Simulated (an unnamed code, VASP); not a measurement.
# SiSe2 in two plane-wave programs

One calculation is typed for both programs; each brings its own data sets. How far apart do they land? The cell is taken from a series of runs on this material, whose earlier steps may have relaxed, scaled, displaced or heated it; both programs get it as it stands.

Method: plane waves, with VASP 6.6.1 beside it; PBE, in the unnamed code.

**1. The structure**

The cell holds 3 atoms: 1 Si and 2 Se. Cell: a = 3.333 Å, b = 3.410 Å, c = 30.460 Å, α = 90.0°, β = 90.0°, γ = 119.3°. Vacuum lies along c.

**2. VASP: zone-centre phonons, PBE**

Second derivatives magnify differences that forces hide, and they need a tight electronic threshold.

Lines of VASP's logs that name or quote its potential files are left out.

INCAR

```
SYSTEM = SiSe2
PREC = Accurate
ENCUT = 500
EDIFF = 1E-08
NELM = 120
ISMEAR = 1
SIGMA = 0.2
LREAL = .FALSE.
ALGO = Normal
GGA = PE
NBANDS = 14
LORBIT = 11
LWAVE = .FALSE.
LCHARG = .FALSE.
ISIF = 2
LDIPOL = .TRUE.
IDIPOL = 3
DIPOL = 0.5 0.5 0.328
LVHAR = .TRUE.
IBRION = 8
LASPH = .TRUE.
GGA_COMPAT = .FALSE.
NELMDL = -8
KPAR = 2
```

POSCAR

```
SiSe2
1.0
    3.3328362916      0.0000000000      0.0000000000
   -1.6664181458      2.9755885516      0.0000000000
    0.0000000000      0.0000000000     30.4600000000
Si Se
1 2
Direct
    0.3343004994      0.6686009986      0.3282994091
    0.6661830837      0.3323661673      0.3808886969
    0.6661830837      0.3323661673      0.2757101213
```

KPOINTS

```
Automatic mesh
0
Gamma
15 15 1
0 0 0
```

Potentials, in the order of the species: Si and Se (PBE family, release 64).

The run is started by

```console
mpirun -np 2 vasp_std
```

Numbers of over 12 decimals in the logs are rounded to 6 here.

What it wrote:

```text
[banner, memory and clock lines left out]
running    2 mpi-ranks, on    1 nodes
 distrk:  each k-point on    1 cores,    2 groups
 distr:  one band on    1 cores,    1 groups

 POSCAR found type information on POSCAR SiSe
 POSCAR found :  2 types and       3 ions
 LDA part: xc-table for (Slater+PW92), standard interpolation
 POSCAR, INCAR and KPOINTS ok, starting setup
 FFT: planning ... GRIDC
 FFT: planning ... GRID_SOFT
 FFT: planning ... GRID
 WAVECAR not read
 entering main loop
       N       E                     dE             d eps       ncg     rms          rms(c)
DAV:   1     0.118270421362E+03    0.11827E+03   -0.45307E+03  1792   0.750E+02
DAV:   2     0.131866929428E+01   -0.11695E+03   -0.10742E+03  3050   0.134E+02
DAV:   3    -0.119639884156E+02   -0.13283E+02   -0.13003E+02  2412   0.586E+01
DAV:   4    -0.123264890964E+02   -0.36250E+00   -0.35761E+00  2426   0.113E+01
DAV:   5    -0.123340846485E+02   -0.75956E-02   -0.75856E-02  2350   0.163E+00
DAV:   6    -0.123343205161E+02   -0.23587E-03   -0.23582E-03  2466   0.300E-01
DAV:   7    -0.123343297147E+02   -0.91986E-05   -0.91987E-05  2474   0.551E-02
DAV:   8    -0.123343300528E+02   -0.33803E-06   -0.33782E-06  2678   0.100E-02    0.575E+00
DAV:   9    -0.122082263678E+02    0.12610E+00   -0.12553E-01  2188   0.193E+00    0.334E+00
DAV:  10    -0.121768812491E+02    0.31345E-01   -0.12340E-01  2380   0.201E+00    0.384E-01
DAV:  11    -0.121764424009E+02    0.43885E-03   -0.12057E-02  2260   0.663E-01    0.265E-01
DAV:  12    -0.121762649435E+02    0.17746E-03   -0.70110E-04  2614   0.170E-01    0.113E-01
DAV:  13    -0.121762426410E+02    0.22302E-04   -0.19000E-04  2630   0.825E-02    0.421E-02
DAV:  14    -0.121762553840E+02   -0.12743E-04   -0.67697E-05  2440   0.456E-02    0.190E-02
[...]
DAV:  22    -0.121764896146E+02   -0.22170E-05   -0.44051E-08  2242   0.659E-04    0.192E-04
DAV:  23    -0.121764901186E+02   -0.50404E-06   -0.14528E-09  1886   0.193E-04    0.190E-04
DAV:  24    -0.121764910323E+02   -0.91366E-06   -0.13658E-08  2032   0.320E-04    0.757E-05
DAV:  25    -0.121764911364E+02   -0.10414E-06    0.41061E-10  1760   0.984E-05    0.580E-05
DAV:  26    -0.121764912768E+02   -0.14037E-06    0.19685E-11  1616   0.940E-05    0.232E-05
DAV:  27    -0.121764912928E+02   -0.16005E-07    0.74881E-10  1754   0.430E-05    0.861E-06
DAV:  28    -0.121764913031E+02   -0.10328E-07    0.82246E-10  1484   0.273E-05    0.616E-06
DAV:  29    -0.121764913056E+02   -0.25341E-08    0.85641E-10  1628   0.149E-05
   1 F= -.12176491E+02 E0= -.12175527E+02  d E =-.289164E-02
 Linear response reoptimize wavefunctions to high precision
DAV:   1    -0.121764913067E+02   -0.10687E-08    0.87419E-10  1682   0.762E-06
DAV:   2    -0.121764913067E+02   -0.18190E-10    0.87471E-10  1586   0.331E-06
 Linear response DOF=           6
 Linear response progress:
  Degree of freedom:   1/  6
       N       E                     dE             d eps       ncg     rms          rms(c)
RMM:   1    -0.154770303979E-01   -0.15477E-01    0.49819E-03  7348   0.790E-01
RMM:   2    -0.140202270664E-01    0.14568E-02   -0.94336E-04  5105   0.185E-01    0.691E-02
RMM:   3    -0.140022716579E-01    0.17955E-04   -0.37615E-05  5103   0.371E-02    0.406E-02
RMM:   4    -0.140037020739E-01   -0.14304E-05   -0.21822E-05  5116   0.306E-02    0.442E-03
RMM:   5    -0.139839663955E-01    0.19736E-04   -0.90910E-07  5470   0.593E-03    0.160E-03
RMM:   6    -0.139755059141E-01    0.84605E-05   -0.13961E-07  5646   0.197E-03    0.567E-04
RMM:   7    -0.139760994823E-01   -0.59357E-06   -0.13918E-08  5520   0.699E-04    0.735E-05
RMM:   8    -0.139759851201E-01    0.11436E-06    0.77193E-10  5822   0.127E-04    0.291E-05
RMM:   9    -0.139760952562E-01   -0.11014E-06    0.29215E-09  5658   0.655E-05    0.577E-06
RMM:  10    -0.139760725252E-01    0.22731E-07    0.41288E-09  5948   0.201E-05    0.332E-06
RMM:  11    -0.139760701242E-01    0.24010E-08   -0.73585E-10  5601   0.178E-05    0.590E-07
 first order change of Fermi-energy   0.48584E-04
 force on displaced ion       1 direction 1 :  -4.203  -0.001   0.000
 Linear response progress:
  Degree of freedom:   2/  6
       N       E                     dE             d eps       ncg     rms          rms(c)
RMM:   1    -0.159823044501E-01   -0.15982E-01    0.41289E-03  4200   0.799E-01
RMM:   2    -0.142952899110E-01    0.16870E-02   -0.10084E-03  2923   0.191E-01    0.695E-02
RMM:   3    -0.142844742962E-01    0.10816E-04   -0.39063E-05  2866   0.377E-02    0.408E-02
RMM:   4    -0.142905918280E-01   -0.61175E-05   -0.21755E-05  2964   0.303E-02    0.453E-03
RMM:   5    -0.142696351176E-01    0.20957E-04   -0.97061E-07  3133   0.595E-03    0.163E-03
RMM:   6    -0.142606121297E-01    0.90230E-05   -0.13510E-07  3186   0.198E-03    0.581E-04
RMM:   7    -0.142611459877E-01   -0.53386E-06   -0.20248E-08  3145   0.717E-04    0.836E-05
RMM:   8    -0.142610501931E-01    0.95795E-07   -0.16617E-09  3267   0.135E-04    0.321E-05
RMM:   9    -0.142611865452E-01   -0.13635E-06   -0.73275E-10  3209   0.732E-05    0.956E-06
RMM:  10    -0.142611517260E-01    0.34819E-07   -0.58089E-10  3250   0.245E-05    0.642E-06
RMM:  11    -0.142611447838E-01    0.69422E-08    0.22472E-09  3253   0.363E-05    0.374E-06
 first order change of Fermi-energy  -0.75688E-01
[...]
RMM:  10    -0.306947654131E-01   -0.43506E-05   -0.33748E-08  3304   0.964E-04    0.601E-04
RMM:  11    -0.307028197935E-01   -0.80544E-05   -0.26029E-07  3339   0.156E-03    0.364E-04
RMM:  12    -0.307029495233E-01   -0.12973E-06   -0.78086E-08  3450   0.623E-04    0.142E-04
RMM:  13    -0.307031976896E-01   -0.24817E-06   -0.73212E-08  3362   0.559E-04    0.469E-05
RMM:  14    -0.307031046958E-01    0.92994E-07    0.67544E-08  3510   0.238E-04    0.454E-05
RMM:  15    -0.307023769284E-01    0.72777E-06    0.20503E-08  3530   0.237E-04    0.320E-05
RMM:  16    -0.307018286388E-01    0.54829E-06    0.25302E-08  3490   0.102E-04    0.172E-05
RMM:  17    -0.307014794416E-01    0.34920E-06    0.72196E-08  3503   0.539E-05    0.644E-06
RMM:  18    -0.307012674946E-01    0.21195E-06    0.33703E-08  3462   0.364E-05    0.426E-06
RMM:  19    -0.307012201974E-01    0.47297E-07    0.26967E-08  3126   0.192E-05    0.178E-06
RMM:  20    -0.307012137684E-01    0.64291E-08    0.14824E-08  3006   0.149E-05    0.141E-06
 first order change of Fermi-energy   0.13555E+00
 force on displaced ion       1 direction 3 :   0.000   0.000  -5.788
 Linear response progress:
  Degree of freedom:   4/  6
       N       E                     dE             d eps       ncg     rms          rms(c)
RMM:   1    -0.721206316320E-01   -0.72121E-01    0.45736E-02  7405   0.156E+00
RMM:   2    -0.720646955554E-01    0.55936E-04   -0.24293E-03  5041   0.291E-01    0.926E-02
RMM:   3    -0.723269462936E-01   -0.26225E-03   -0.11125E-04  5234   0.593E-02    0.521E-02
RMM:   4    -0.727495182795E-01   -0.42257E-03   -0.57388E-05  5296   0.421E-02    0.658E-03
RMM:   5    -0.727286415938E-01    0.20877E-04   -0.25663E-06  5612   0.896E-03    0.238E-03
RMM:   6    -0.727275235649E-01    0.11180E-05   -0.10385E-07  5783   0.191E-03    0.104E-03
RMM:   7    -0.727347540917E-01   -0.72305E-05   -0.21781E-08  5511   0.843E-04    0.250E-04
RMM:   8    -0.727358384609E-01   -0.10844E-05   -0.21928E-08  5865   0.259E-04    0.102E-04
RMM:   9    -0.727363139221E-01   -0.47546E-06    0.79546E-09  5702   0.131E-04    0.295E-05
RMM:  10    -0.727362585881E-01    0.55334E-07   -0.52348E-09  5793   0.847E-05    0.664E-06
RMM:  11    -0.727363243433E-01   -0.65755E-07    0.92705E-09  6098   0.388E-05    0.336E-06
RMM:  12    -0.727363430333E-01   -0.18690E-07   -0.59919E-09  5435   0.335E-05    0.519E-07
RMM:  13    -0.727363470996E-01   -0.40663E-08   -0.13826E-08  4590   0.287E-05    0.207E-07
 first order change of Fermi-energy  -0.10068E-03
 force on displaced ion       2 direction 1 :   0.177  -0.002   0.001
 Linear response progress:
  Degree of freedom:   5/  6
       N       E                     dE             d eps       ncg     rms          rms(c)
RMM:   1    -0.732009164312E-01   -0.73201E-01    0.47649E-02  4197   0.157E+00
RMM:   2    -0.730807245615E-01    0.12019E-03   -0.25203E-03  2865   0.296E-01    0.949E-02
RMM:   3    -0.733412790928E-01   -0.26055E-03   -0.11869E-04  2974   0.608E-02    0.532E-02
RMM:   4    -0.737595276955E-01   -0.41825E-03   -0.61792E-05  3085   0.427E-02    0.834E-03
RMM:   5    -0.737587785865E-01    0.74911E-06   -0.30801E-06  3206   0.870E-03    0.499E-03
RMM:   6    -0.737428449212E-01    0.15934E-04   -0.84011E-07  3049   0.465E-03    0.139E-03
RMM:   7    -0.737495419718E-01   -0.66971E-05   -0.23173E-08  3304   0.123E-03    0.398E-04
RMM:   8    -0.737536779040E-01   -0.41359E-05   -0.10541E-08  3001   0.505E-04    0.861E-05
RMM:   9    -0.737539126841E-01   -0.23478E-06   -0.93817E-09  3296   0.188E-04    0.333E-05
RMM:  10    -0.737538711177E-01    0.41566E-07   -0.16861E-08  3341   0.862E-05    0.890E-06
RMM:  11    -0.737539800535E-01   -0.10894E-06   -0.33399E-08  3382   0.482E-05    0.591E-06
RMM:  12    -0.737540021376E-01   -0.22084E-07    0.88854E-10  3351   0.529E-05    0.321E-06
RMM:  13    -0.737540102377E-01   -0.81001E-08    0.47525E-09  3436   0.427E-05    0.201E-06
 first order change of Fermi-energy   0.37969E-01
 force on displaced ion       2 direction 2 :   0.000   0.397   0.105
 Linear response progress:
  Degree of freedom:   6/  6
       N       E                     dE             d eps       ncg     rms          rms(c)
RMM:   1    -0.122201347717E+00   -0.12220E+00    0.26838E-01  4979   0.194E+00
RMM:   2    -0.121526838310E+00    0.67451E-03   -0.57941E-03  3144   0.550E-01    0.234E-01
RMM:   3    -0.119337865981E+00    0.21890E-02   -0.11147E-02  3430   0.304E-01    0.208E-01
RMM:   4    -0.116608595533E+00    0.27293E-02   -0.13573E-03  3050   0.138E-01    0.593E-02
RMM:   5    -0.116672979906E+00   -0.64384E-04   -0.22158E-04  3165   0.652E-02    0.175E-02
RMM:   6    -0.116834617736E+00   -0.16164E-03   -0.87224E-06  3231   0.158E-02    0.820E-03
RMM:   7    -0.116958405906E+00   -0.12379E-03   -0.37203E-06  3297   0.807E-03    0.243E-03
RMM:   8    -0.116999107591E+00   -0.40702E-04   -0.90144E-07  3240   0.322E-03    0.134E-03
RMM:   9    -0.117062069549E+00   -0.62962E-04   -0.22362E-06  3189   0.438E-03    0.709E-04
RMM:  10    -0.117087285876E+00   -0.25216E-04   -0.10809E-06  3386   0.261E-03    0.345E-04
RMM:  11    -0.117094488815E+00   -0.72029E-05   -0.35857E-07  3298   0.120E-03    0.208E-04
RMM:  12    -0.117098345134E+00   -0.38563E-05   -0.66786E-07  3483   0.131E-03    0.108E-04
RMM:  13    -0.117097885290E+00    0.45984E-06   -0.70947E-07  3488   0.372E-04    0.680E-05
RMM:  14    -0.117096844072E+00    0.10412E-05   -0.14070E-07  3406   0.450E-04    0.378E-05
RMM:  15    -0.117095723507E+00    0.11206E-05   -0.80932E-08  3406   0.166E-04    0.266E-05
RMM:  16    -0.117094168553E+00    0.15550E-05   -0.11965E-07  3485   0.153E-04    0.950E-06
RMM:  17    -0.117093913496E+00    0.25506E-06   -0.72735E-08  3453   0.550E-05    0.586E-06
RMM:  18    -0.117093481832E+00    0.43166E-06   -0.84260E-09  3471   0.593E-05    0.304E-06
RMM:  19    -0.117093498120E+00   -0.16288E-07   -0.15962E-08  3214   0.365E-05    0.138E-06
RMM:  20    -0.117093520437E+00   -0.22318E-07    0.42451E-09  3073   0.292E-05    0.130E-06
RMM:  21    -0.117093604002E+00   -0.83565E-07   -0.11447E-08  3041   0.283E-05    0.623E-07
RMM:  22    -0.117093647839E+00   -0.43837E-07   -0.90366E-09  2901   0.262E-05    0.420E-07
RMM:  23    -0.117093685369E+00   -0.37530E-07   -0.72470E-09  2822   0.258E-05    0.124E-07
RMM:  24    -0.117093693385E+00   -0.80156E-08   -0.73977E-09  2320   0.249E-05    0.704E-08
 first order change of Fermi-energy  -0.73182E-01
 force on displaced ion       2 direction 3 :  -0.000   0.091 -12.453
 Linear response finished
```

From OUTCAR (step 2):

```text
ion  position               nearest neighbor table
   1  0.334  0.669  0.328-   3 2.52   2 2.52   3 2.52   2 2.52   3 2.54   2 2.54
   2  0.666  0.332  0.381-   1 2.52   1 2.52   1 2.54
   3  0.666  0.332  0.276-   1 2.52   1 2.52   1 2.54

  LATTYP: Found a base centered orthorhombic cell.
 ALAT       =     3.3328362916
 B/A-ratio  =     1.7856193892
 C/A-ratio  =     9.1393627934

 Subroutine GETGRP returns: Found  4 space group operations
 (whereof  2 operations were pure point group operations)

The static configuration has the point symmetry C_1h.
 The point group associated with its full space group is C_2v.

 Found     64 irreducible k-points:

   k-points           NKPTS =     64   k-points in BZ     NKDIM =     64   number of bands    NBANDS=     14

   dimension x,y,z NGX =    24 NGY =   28 NGZ =  224
   dimension x,y,z NGXF=    48 NGYF=   56 NGZF=  448

   ENCUT  =  500.0 eV  36.75 Ry    6.06 a.u.   6.08  6.22 55.54*2*pi/ulx,y,z

   NELECT =      16.0000    total number of electrons

 k-points in reciprocal lattice and weights: Automatic mesh
   0.00000000  0.00000000  0.00000000       0.004
   0.06666667  0.00000000  0.00000000       0.018
   0.13333333  0.00000000  0.00000000       0.018
   0.20000000  0.00000000  0.00000000       0.018
   0.26666667  0.00000000  0.00000000       0.018
   0.33333333  0.00000000  0.00000000       0.018
   0.40000000  0.00000000  0.00000000       0.018
   0.46666667  0.00000000  0.00000000       0.018
   0.00000000  0.06666667  0.00000000       0.009
[...]
0.00000000  0.46666667  0.00000000       0.009
   0.06666667  0.46666667  0.00000000       0.009

 dipolmoment           0.000000      0.000000      0.000000 electrons x Angstroem

 average (electrostatic) potential at core
       1 -93.6586       2 -61.4259       3 -61.4259

  Total        1.7348053      0.4239317      0.0641476      0.0000000      0.0000000      0.0000000
  in kB        9.2012020      2.2484834      0.3402311      0.0000000      0.0000000      0.0000000
  external PRESSURE =       3.9299722 kB  Pullay stress =       0.0000000 kB

  energy-cutoff  :      500.00
  volume of cell :      302.08
      direct lattice vectors                 reciprocal lattice vectors
     3.332836292  0.000000000  0.000000000     0.300044740  0.168033984  0.000000000
    -1.666418146  2.975588552  0.000000000     0.000000000  0.336067969  0.000000000
     0.000000000  0.000000000 30.460000000     0.000000000  0.000000000  0.032829941

 POSITION                                       TOTAL-FORCE (eV/Angst)
 -----------------------------------------------------------------------------------
      0.00000      1.98948     10.00000         0.000000      0.001199      0.000000
      1.66642      0.98898     11.60187        -0.000000     -0.000599      0.021571
      1.66642      0.98898      8.39813        -0.000000     -0.000599     -0.021571
 -----------------------------------------------------------------------------------
    total drift:                               -0.000000     -0.000072      0.000004

 Eigenvectors and eigenvalues of the dynamical matrix
 ----------------------------------------------------

   1 f  =   10.062703 THz    63.225827 2PiTHz  335.655638 cm-1    41.615976 meV
             X         Y         Z           dx          dy          dz
      0.000000  1.989481 10.000000     0.000000   -0.000000    0.742699
      1.666418  0.988985 11.601870    -0.000000    0.000642   -0.473496
      1.666418  0.988985  8.398130    -0.000000   -0.000642   -0.473496

   2 f  =    6.564239 THz    41.244331 2PiTHz  218.959451 cm-1    27.147500 meV
             X         Y         Z           dx          dy          dz
      0.000000  1.989481 10.000000     0.921300   -0.000000    0.000000
      1.666418  0.988985 11.601870    -0.274960    0.000000   -0.000000
      1.666418  0.988985  8.398130    -0.274960    0.000000    0.000000

   3 f  =    6.340308 THz    39.837329 2PiTHz  211.489903 cm-1    26.221394 meV
             X         Y         Z           dx          dy          dz
      0.000000  1.989481 10.000000    -0.000000   -0.698333   -0.000000
      1.666418  0.988985 11.601870     0.000000    0.208557   -0.461161
      1.666418  0.988985  8.398130     0.000000    0.208557    0.461161

   4 f  =    6.094013 THz    38.289814 2PiTHz  203.274399 cm-1    25.202802 meV
             X         Y         Z           dx          dy          dz
      0.000000  1.989481 10.000000     0.000000    0.600910   -0.000000
      1.666418  0.988985 11.601870    -0.000000   -0.179230   -0.536032
      1.666418  0.988985  8.398130     0.000000   -0.179230    0.536032

   5 f/i=    0.001974 THz     0.012403 2PiTHz    0.065845 cm-1     0.008164 meV
             X         Y         Z           dx          dy          dz
      0.000000  1.989481 10.000000     0.388852    0.000000   -0.000000
      1.666418  0.988985 11.601870     0.651458    0.000000    0.000000
      1.666418  0.988985  8.398130     0.651458    0.000000   -0.000000

   6 f/i=    0.002629 THz     0.016517 2PiTHz    0.087688 cm-1     0.010872 meV
             X         Y         Z           dx          dy          dz
      0.000000  1.989481 10.000000     0.000000   -0.388894    0.000000
      1.666418  0.988985 11.601870     0.000000   -0.651445   -0.000162
      1.666418  0.988985  8.398130     0.000000   -0.651445    0.000162

   7 f/i=    2.758300 THz    17.330908 2PiTHz   92.006975 cm-1    11.407406 meV
             X         Y         Z           dx          dy          dz
      0.000000  1.989481 10.000000     0.000000    0.000000   -0.000000
      1.666418  0.988985 11.601870    -0.707107   -0.000000    0.000000
      1.666418  0.988985  8.398130     0.707107    0.000000   -0.000000

   8 f/i=    2.887350 THz    18.141752 2PiTHz   96.311613 cm-1    11.941113 meV
             X         Y         Z           dx          dy          dz
      0.000000  1.989481 10.000000    -0.000000   -0.000000   -0.012116
      1.666418  0.988985 11.601870     0.000000   -0.706978   -0.010460
      1.666418  0.988985  8.398130    -0.000000    0.706978   -0.010460

   9 f/i=    3.498954 THz    21.984576 2PiTHz  116.712541 cm-1    14.470504 meV
             X         Y         Z           dx          dy          dz
      0.000000  1.989481 10.000000     0.000000   -0.000000   -0.669516
      1.666418  0.988985 11.601870    -0.000000    0.013505   -0.525064
      1.666418  0.988985  8.398130     0.000000   -0.013505   -0.525064

 ELASTIC MODULI CONTR FROM IONIC RELAXATION (kBar)
 Direction    XX          YY          ZZ          XY          YZ          ZX
 --------------------------------------------------------------------------------
 XX         -17.3523    -13.6868    -69.0465     -0.0000     -0.0000     -0.0000
 YY         -13.6868    -14.4957    -67.5133     -0.0000     -0.0000     -0.0000
 ZZ         -69.0465    -67.5133   -320.7855     -0.0000     -0.0000     -0.0000
 XY          -0.0000     -0.0000     -0.0000     -0.2474      0.0000     -0.0000
 YZ          -0.0000     -0.0000     -0.0000      0.0000     -0.0000      0.0000
 ZX          -0.0000     -0.0000     -0.0000     -0.0000      0.0000      0.0000
 --------------------------------------------------------------------------------

 vacuum level on the upper side and lower side of the slab         2.155         2.155
```

Energies printed during the response cycles are not total energies of the cell.

**A fault in the set-up: the dipole correction in a response run**

The input of VASP's phonon run in step 2 combines linear response (IBRION = 8) with the dipole correction (LDIPOL). VASP doesn't warn of that, but in this version the combination can spoil the modes that move atoms along the normal. The modes show it: a free slab can be moved in any direction at no cost, so three of them must be zero, yet only two lie within 10 cm⁻¹ of zero.

The rerun leaves the dipole correction out. Changes to INCAR:

```diff
-LDIPOL = .TRUE.
-IDIPOL = 3
-DIPOL = 0.5 0.5 0.328
-LVHAR = .TRUE.
-KPAR = 2
+KPAR = 8
```

KPAR shares the k points among the ranks. The runs of the test:

| run | LDIPOL |
| --- | --- |
| first run | on |
| rerun | off |
| finite displacements | on |

The modes in cm⁻¹, with imaginary ones negative and each column sorted, so that a row need not be the same vibration throughout:

| no. | first run | rerun | finite displacements |
| --- | --- | --- | --- |
| 1 | -116.7 | -96.3 | -96.4 |
| 2 | -96.3 | -92.0 | -92.1 |
| 3 | -92.0 | -0.1 | -0.1 |
| 4 | -0.1 | -0.1 | 0.0 |
| 5 | -0.1 | 0.0 | 0.0 |
| 6 | 203.3 | 203.2 | 203.2 |
| 7 | 211.5 | 211.4 | 211.5 |
| 8 | 219.0 | 219.0 | 219.0 |
| 9 | 335.7 | 347.0 | 347.5 |

Finite displacements (IBRION = 6) are an independent check, and do work with the dipole correction. Row by row, the rerun and that check differ by at most 0.5 cm⁻¹. The first run was on 2 MPI ranks of Intel Xeon 6975P-C (Granite Rapids), shared host. The new runs used another build of VASP 6.6.1, on 8 MPI ranks of AMD EPYC (Zen 4) in a virtual machine, shared host.

Row by row, the first run and the rerun differ most at no. 1 (-116.7 against -96.3 cm⁻¹), no. 3 (-92.0 against -0.1 cm⁻¹) and no. 9 (335.7 against 347.0 cm⁻¹). These values supersede the first ones. Other numbers and conclusions above still rest on the first settings, and may be off too.

[end of part 1 of 2]

[Lines on the potential files, build, host, timing and source positions are cut from VASP's logs without a mark.]

[Logs are printed without paths, hosts, clocks, repeated set-up lines and the standing remarks that a program may print on its own settings, such as how far it seeks lower states.]

[Hosts, paths, dates, database ids (printed as entryN), source tags and the programs' standing remarks are cut or masked in the printed files.]

[VASP runs that did not converge can be left out without a line of their own.]
